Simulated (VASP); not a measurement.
The system is MgS.

```
Mg S
1.0
     2.54496    2.54496    0.00000
    -2.54496    2.54496    0.00000
     0.00000    2.54496    2.54496
Mg S
1 1
Cartesian
  0.0000 0.0000 0.0000
  0.0000 2.5450 0.0000
```

Base run:

| Quantity | Value |
| --- | --- |
| Program | VASP 6.6.1 |
| Functional | LDA |
| Potentials or basis | VASP PAW LDA potentials, release 64 (Mg, S) |
| Cutoff | 520 eV |
| k mesh | 8 × 8 × 8 |
| Occupations | gaussian, width 0.01 eV |
| Spin | no spin polarisation |

Its results: band gap on the k mesh 2.70 eV, indirect (least direct gap 4.03 eV); pressure 1.4 GPa.

Question: The run is repeated on the same cell with these changes: potentials or basis from VASP PAW LDA potentials, release 64 (Mg, S) to VASP PAW LDA potentials, release 64 (Mg_sv, S); cutoff from 520 eV to 600 eV; further incar settings from ALGO = Normal; EDIFF = 1e-07; NBANDS = 11 to ALGO = Normal; EDIFF = 1e-06; NBANDS = 15; valence electrons from 8 to 16. What comes out?

Answer: Band gap on the k mesh 2.73 eV, indirect (least direct gap 4.06 eV); pressure 2.0 GPa.

Caveats: the cutoff is under 1.25 times the usual one of these potentials, so pressure, stress and relaxed cells hold a basis-set (Pulay) error (some runs).

A k mesh can miss the band edges.

A closer look at the VASP input:

There is a fault in the input of one of the VASP runs behind these results (MgS, LDA, 8×8×8 mesh, Mg_sv). ENCUT = 600 eV leaves little margin over the default cutoff (ENMAX) of the Mg_sv potential. An incomplete basis shows most in the stress, where it acts as a false pressure (Pulay stress), and so also in a relaxed cell. The usual choice for stresses is about 1.3 times the largest ENMAX.

The run was repeated with this line in the INCAR, all else as before:

```
ENCUT = 650
```

|  | first run | second run |
| --- | --- | --- |
| pressure (GPa) | 2.04 | 1.88 |
| gap on the k mesh (eV) | 2.73 | 2.73 |

Here the changes are small in absolute terms, which could only be known by checking.

Both runs used VASP 6.6.1, the later one in a build with local bug fixes that don't change this comparison. The second took 6.6 s on one core of an Intel Xeon 6975P-C, on a shared host.

Launch command of the runs: `mpirun -np 1 vasp_std > vasp.out`
